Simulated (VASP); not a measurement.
# TaN (Fm-3m) in VASP: notebook

The runs below take TaN through vibrations by perturbation theory, with LDA.

Program: VASP 6.6.1. These are calculated values, not measurements. Logs are shortened: lines on timing, memory, paths and dates and some standing lists are left out, and cuts for length are marked.

## Step 1: The cell of the first run

The structure is cubic, space group Fm-3m (No. 225). Conventional cell: a = 4.280 Å, b = 4.280 Å, c = 4.280 Å, α = 90.00°, β = 90.00°, γ = 90.00°. Within 2.8 Å of Ta (site symmetry m-3m) lie 6 N at 2.14 Å. N (site symmetry m-3m) has 6 Ta at 2.14 Å within 2.8 Å.

## Step 2: Vibrations by perturbation theory, LDA

INCAR

```
SYSTEM = TaN
  PREC = Accurate
  ENCUT = 520
  EDIFF = 1E-8
  ISMEAR = -1
  SIGMA = 0.15
  LREAL = .False.
  LASPH = .True.
  NELM = 100
  ALGO = Normal
  ISIF = 2
  LWAVE = .False.
  LCHARG = .False.
  GGA = CA
  IBRION = 8
  NSW = 1
```

KPOINTS

```
Automatic mesh
0
Gamma
  16 16 16
  0 0 0
```

POSCAR

```
TaN
1.0
    0.0000000000      2.1401714749      2.1401714749
    2.1401714749      0.0000000000      2.1401714749
    2.1401714749      2.1401714749      0.0000000000
Ta N
1 1
Direct
    0.5000000000      0.5000000000      0.5000000000
    0.0000000000      0.0000000000      0.0000000000
```

Potentials or basis: VASP PAW LDA potentials, release 64 (Ta_pv, N).

On the command line:

```
$ cat potpaw_LDA.64/Ta_pv/POTCAR potpaw_LDA.64/N/POTCAR > POTCAR
$ mpirun -np 1 vasp_std > vasp.out
```

OUTCAR:

```text
SYSTEM = TaN
   PREC = Accurate
   ENCUT = 520
   EDIFF = 1E-8
   ISMEAR = -1
   LREAL = .False.
   LASPH = .True.
   NELM = 100
   ISIF = 2
   GGA = CA
   IBRION = 8
   NSW = 1

 ion  position               nearest neighbor table
   1  0.500  0.500  0.500-   2 2.14   2 2.14   2 2.14   2 2.14   2 2.14   2 2.14
   2  0.000  0.000  0.000-   1 2.14   1 2.14   1 2.14   1 2.14   1 2.14   1 2.14

  LATTYP: Found a face centered cubic cell.
 ALAT       =     4.2803429498

  Lattice vectors:

 A1 = (   0.0000000000,   2.1401714749,   2.1401714749)
 A2 = (   2.1401714749,   0.0000000000,   2.1401714749)
 A3 = (   2.1401714749,   2.1401714749,   0.0000000000)

Analysis of symmetry for initial positions (statically):
=====================================================================
 Subroutine PRICEL returns:
 Original cell was already a primitive cell.

 Routine SETGRP: Setting up the symmetry group for a
 face centered cubic supercell.

 Subroutine GETGRP returns: Found 48 space group operations
 (whereof 48 operations were pure point group operations)
 out of a pool of 48 trial point group operations.

The static configuration has the point symmetry O_h .

Analysis of symmetry for dynamics (positions and initial velocities):
=====================================================================
 Subroutine PRICEL returns:
 Original cell was already a primitive cell.

 Routine SETGRP: Setting up the symmetry group for a
 face centered cubic supercell.

 Subroutine GETGRP returns: Found 48 space group operations
 (whereof 48 operations were pure point group operations)
 out of a pool of 48 trial point group operations.

The dynamic configuration has the point symmetry O_h .

 Subroutine INISYM returns: Found 48 space group operations
 (whereof 48 operations are pure point group operations),
 and found     1 'primitive' translations

----------------------------------------------------------------------------------------

                                     Primitive cell

  volume of cell :      19.6054

  direct lattice vectors                    reciprocal lattice vectors
     0.000000000  2.140171475  2.140171475    -0.233626140  0.233626140  0.233626140
     2.140171475  0.000000000  2.140171475     0.233626140 -0.233626140  0.233626140
     2.140171475  2.140171475  0.000000000     0.233626140  0.233626140 -0.233626140

  length of vectors
     3.026659526  3.026659526  3.026659526     0.404652344  0.404652344  0.404652344

  position of ions in fractional coordinates (direct lattice)
     0.500000000  0.500000000  0.500000000
     0.000000000  0.000000000  0.000000000

  ion indices of the primitive-cell ions
   primitive index   ion index
                 1           1
                 2           2

----------------------------------------------------------------------------------------

 KPOINTS: Automatic mesh

Automatic generation of k-mesh.
 Grid dimensions read from file:
 generate k-points for:   16   16   16

 Generating k-lattice:

  Cartesian coordinates                     Fractional coordinates (reciprocal lattice)
    -0.014601634  0.014601634  0.014601634     0.062500000  0.000000000  0.000000000
     0.014601634 -0.014601634  0.014601634     0.000000000  0.062500000  0.000000000
     0.014601634  0.014601634 -0.014601634     0.000000000  0.000000000  0.062500000

  Length of vectors
     0.025290771  0.025290771  0.025290771

  Shift w.r.t. Gamma in fractional coordinates (k-lattice)
     0.000000000  0.000000000  0.000000000

 Subroutine IBZKPT returns following result:
 ===========================================

 Found    145 irreducible k-points:

 Following reciprocal coordinates:
            Coordinates               Weight
  0.000000  0.000000  0.000000      1.000000
  0.062500  0.000000  0.000000      8.000000
  0.125000  0.000000  0.000000      8.000000
  0.187500  0.000000  0.000000      8.000000
  0.250000  0.000000  0.000000      8.000000
  0.312500  0.000000  0.000000      8.000000
[... 16 lines left out ...]
 -0.125000  0.062500  0.000000     24.000000
 -0.062500  0.062500  0.000000     12.000000
 [... further k-points ...]
   k-points           NKPTS =    145   k-points in BZ     NKDIM =    145   number of bands    NBANDS=     12
   number of dos      NEDOS =    301   number of ions     NIONS =      2
   total plane-waves  NPLWV =  13824
   dimension x,y,z NGX =    24 NGY =   24 NGZ =   24
   dimension x,y,z NGXF=    48 NGYF=   48 NGZF=   48
   ions per type =               1   1
   NGX,Y,Z   is equivalent  to a cutoff of  13.18, 13.18, 13.18 a.u.
   NGXF,Y,Z  is equivalent  to a cutoff of  26.37, 26.37, 26.37 a.u.
 SYSTEM =  TaN
   PREC   = accura    normal or accurate (medium, high low for compatibility)
   ISTART =      0    job   : 0-new  1-cont  2-samecut
   ICHARG =      2    charge: 1-file 2-atom 10-const
   ISPIN  =      1    spin polarized calculation?
   LNONCOLLINEAR =      F non collinear calculations
   LSORBIT =      F    spin-orbit coupling
   LASPH  =      T    aspherical Exc in radial PAW
   ENCUT  =  520.0 eV  38.22 Ry    6.18 a.u.   5.63  5.63  5.63*2*pi/ulx,y,z
   NELM   =    100;   NELMIN=  2; NELMDL= -5     # of ELM steps
   EDIFF  = 0.1E-07   stopping-criterion for ELM
   LREAL  =      F    real-space projection
   EDIFFG = 0.1E-06   stopping-criterion for IOM
   NSW    =      1    number of steps for IOM
   IBRION =      8    ionic relax: 0-MD 1-quasi-New 2-CG
   NFREE  =      0    steps in history (QN), initial steepest desc. (CG)
   ISIF   =      2    stress and relaxation
   ISYM   =      2    0-nonsym 1-usesym 2-fastsym
   POTIM  = 0.5000    time-step for ionic-motion
   TEBEG  =    0.0;   TEEND  =   0.0 temperature during run
   PSTRESS=    0.0 pullay stress
   NELECT =      16.0000    total number of electrons
   NUPDOWN=      -1.0000    fix difference up-down
   EMIN   =  10.00;   EMAX   =-10.00  energy-range for DOS
   EFERMI =   0.00;   METHOD = LEGACY
   ISMEAR =    -1;   SIGMA  =   0.15  broadening in eV -4-tet -1-fermi 0-gaus
   EFERMI_NEDOS =   21; number of points for ismear=-14 and -15
   IALGO  =     38    algorithm
   IMIX   =      4    mixing-type and parameters
     AMIX     =   0.40;   BMIX     =  1.00
     AMIX_MAG =   1.60;   BMIX_MAG =  1.00
  volume/ion in A,a.u.               =       9.80        66.15
  Fermi-wavevector in a.u.,A,eV,Ry     =   1.529876  2.891047 31.844719  2.340521
  Thomas-Fermi vector in A             =   2.637437
   LORBIT       =      0    0 simple, 1 ext, 2 COOP (PROOUT), +10 PAW based schemes
   GGA     = CA    functional components
   LHFCALC =     F    Hartree Fock is set to
   AEXX    =    0.0000 exact exchange contribution
   IVDW    =     0    specifies the selected vdW correction
   LEPSILON=     F    determine dielectric tensor
   LRPA    =     F    only Hartree local field effects (RPA)
 non-spin polarized calculation
  energy-cutoff  :      520.00
  volume of cell :       19.61
 maximum number of plane-waves:       544
   NGX = 11   NGY = 11   NGZ = 11

--------------------------------------- Ionic step        1  -------------------------------------------

 number of electron      15.9999998 magnetization

 Free energy of the ion-electron system (eV)
  ---------------------------------------------------
  ext. energy  EPLUGINS =         0.00000000
  ---------------------------------------------------
  free energy    TOTEN  =       -24.10517218 eV

  energy without entropy =      -24.04877475  energy(sigma->0) =      -24.07697347

 E-fermi :  10.3522     XC(G=0): -14.1067

 val. band max:       10.3347250568   @ k =  -0.3125   0.3750   0.1875
 cond. band min:      10.3532054971   @ k =  -0.3125   0.3125   0.1250
 fundamental gap:      0.0184804404
 Fermi energy:        10.3521697094

 k-point     1 :       0.0000    0.0000    0.0000
  band No.  band energies     occupation
      1     -25.0426      2.00000
      2     -25.0426      2.00000
      3     -25.0426      2.00000
      4      -8.9201      2.00000
      5       6.3591      2.00000
      6       6.3591      2.00000
      7       6.3591      2.00000
      8       7.9887      2.00000
      9       7.9887      2.00000
     10       7.9887      2.00000
     11      10.3771      0.91710
     12      10.3771      0.91710
[... 331 lines left out ...]
 k-point    24 :      -0.0625    0.0625    0.0000
  band No.  band energies     occupation
      1     -25.1610      2.00000
      2     -25.0731      2.00000
      3     -25.0449      2.00000
      4      -8.6217      2.00000
      5       5.0740      2.00000
      6       5.3442      2.00000
      7       5.7332      2.00000
      8       8.1807      2.00000
      9       8.4535      1.99999
     10       8.7874      1.99994
     11      10.9070      0.04831
     12      11.8272      0.00011

 [... further k-points ...]
[... 5 lines left out ...]
  --------------------------------------------------------------------------------------
  -------------------------------------------------------------------------------------
  Total        2.7534339      2.7534339      2.7534339      0.0000000      0.0000000      0.0000000
  in kB      225.0139964    225.0139964    225.0139964      0.0000000      0.0000000      0.0000000
  external PRESSURE =     225.0139964 kB  Pullay stress =       0.0000000 kB

 VOLUME and BASIS-vectors are now :
 -----------------------------------------------------------------------------
  energy-cutoff  :      520.00
  volume of cell :       19.61
      direct lattice vectors                 reciprocal lattice vectors
     0.000000000  2.140171475  2.140171475    -0.233626140  0.233626140  0.233626140
     2.140171475  0.000000000  2.140171475     0.233626140 -0.233626140  0.233626140
     2.140171475  2.140171475  0.000000000     0.233626140  0.233626140 -0.233626140

 POSITION                                       TOTAL-FORCE (eV/Angst)
 -----------------------------------------------------------------------------------
      2.14017      2.14017      2.14017         0.000000     -0.000000     -0.000000
      0.00000      0.00000      0.00000        -0.000000      0.000000      0.000000
 -----------------------------------------------------------------------------------
    total drift:                                0.000000     -0.000000     -0.000000

  FREE ENERGIE OF THE ION-ELECTRON SYSTEM (eV)
  ---------------------------------------------------
  free  energy   TOTEN  =       -24.1051721846 eV

  energy  without entropy=      -24.0487747525  energy(sigma->0) =      -24.07697347

[... ionic steps 2 to 3 ...]

--------------------------------------- Ionic step        4  -------------------------------------------

------------------------ aborting loop because EDIFF is reached ----------------------------------------

[... ionic steps 5 to 6 ...]

--------------------------------------- Ionic step        7  -------------------------------------------

 Free energy of the ion-electron system (eV)
  ---------------------------------------------------
  ---------------------------------------------------
  free energy    TOTEN  =        -0.23249011 eV

  energy without entropy =       -0.23249011

------------------------ aborting loop because EDIFF is reached ----------------------------------------

 INTERNAL STRAIN TENSOR  FOR ION    2  DIRECTION 1   (eV/Angst):
 -----------------------------------------------------------------------------
     0.02024  0.00000 -0.00000
    -0.00000 -0.00914  0.00000
     0.00000  0.00000 -0.00914

 INTERNAL STRAIN TENSOR FOR ION    2 for displacements in x,y,z  (eV/Angst):
          X           Y           Z          XY          YZ          ZX
  --------------------------------------------------------------------------------
  x     0.00000     0.00000     0.00000     0.00000     0.00000     0.00000
  y     0.00000     0.00000     0.00000     0.00000     0.00000     0.00000
  z     0.00000     0.00000     0.00000     0.00000     0.00000     0.00000

 SECOND DERIVATIVES (NOT SYMMETRIZED)
 ------------------------------------
               1X          1Y          1Z          2X          2Y          2Z
  1X   -11.496272    0.000000    0.000000   11.496272    0.000000    0.000000
  1Y     0.000000  -11.496272    0.000000    0.000000   11.496272    0.000000
  1Z     0.000000    0.000000  -11.496272    0.000000    0.000000   11.496272
  2X    11.493075    0.000000    0.000000  -11.493075    0.000000    0.000000
  2Y     0.000000   11.493075    0.000000    0.000000  -11.493075    0.000000
  2Z     0.000000    0.000000   11.493075    0.000000    0.000000  -11.493075

 Eigenvectors and eigenvalues of the dynamical matrix
 ----------------------------------------------------

   1 f  =   14.702029 THz    92.375571 2PiTHz  490.406893 cm-1    60.802678 meV
             X         Y         Z           dx          dy          dz
      2.140171  2.140171  2.140171    -0.268025    0.000000    0.000000
      0.000000  0.000000  0.000000     0.963412    0.000000    0.000000
[... 21 lines left out ...]
   6 f/i=    0.000528 THz     0.003317 2PiTHz    0.017611 cm-1     0.002183 meV
             X         Y         Z           dx          dy          dz
      2.140171  2.140171  2.140171     0.000000    0.000000    0.963412
      0.000000  0.000000  0.000000     0.000000    0.000000    0.268025

--------------------------------------------------------------------------------------------------------

 ELASTIC MODULI CONTR FROM IONIC RELAXATION (kBar)
 Direction    XX          YY          ZZ          XY          YZ          ZX
 --------------------------------------------------------------------------------
 XX           0.0000      0.0000      0.0000      0.0000      0.0000      0.0000
 YY           0.0000      0.0000      0.0000      0.0000      0.0000      0.0000
 ZZ           0.0000      0.0000      0.0000      0.0000      0.0000      0.0000
 XY           0.0000      0.0000      0.0000      0.0000      0.0000      0.0000
 YZ           0.0000      0.0000      0.0000      0.0000      0.0000      0.0000
 ZX           0.0000      0.0000      0.0000      0.0000      0.0000      0.0000
 --------------------------------------------------------------------------------
```

Run time: 4 min. Hardware: 1 thread of AMD EPYC 7R13 (Zen 3), shared host; peak memory 0.3 GiB.

What came out:

* Highest phonon frequency at Γ, LO-TO splitting left out: 490 cm⁻¹

Phonon frequencies in cm⁻¹ (negative: imaginary):
```tsv
q point	frequencies
(0.000, 0.000, 0.000)	0 0 0 490 490 490
```

Caveat: the cell wasn't relaxed at this level first, which shifts response properties; spin-orbit coupling is left out, which moves the levels of the heavy elements.

[end of part 1 of 2]

Checking the settings:

The output of one of the VASP runs behind these results (TaN, LDA, 16×16×16 mesh) holds a warning:

```
Your highest band is occupied at some k-points! Unless you are
performing a calculation for an insulator or semiconductor, without
unoccupied bands, you have included TOO FEW BANDS!! Please increase
the parameter NBANDS in file INCAR to ensure that the highest band
is unoccupied at all k-points. It is always recommended to include
a few unoccupied bands to accelerate the convergence of
molecular-dynamics runs (even for insulators or semiconductors),
since the presence of unoccupied bands improves wavefunction
prediction and helps to suppress 'band-crossings'.
```

With 12 bands the highest one wasn't always empty. A run without an empty band can't tell whether further states should be occupied, and if they should, its results are off.

The run was repeated with this line in the INCAR, and nothing else changed:

```
NBANDS = 18
```

The warning no longer appears.

|  | first run | second run |
| --- | --- | --- |
| lowest mode of the calculated cell (cm⁻¹) | 0 | 0 |
| highest mode of the calculated cell (cm⁻¹) | 490 | 490 |

Here the values hardly move, which could only be known by checking.

Both runs used VASP 6.6.1, the later one in a build with local bug fixes. The second took 147 s on one core of an Intel Xeon 6975P-C, on a shared host.
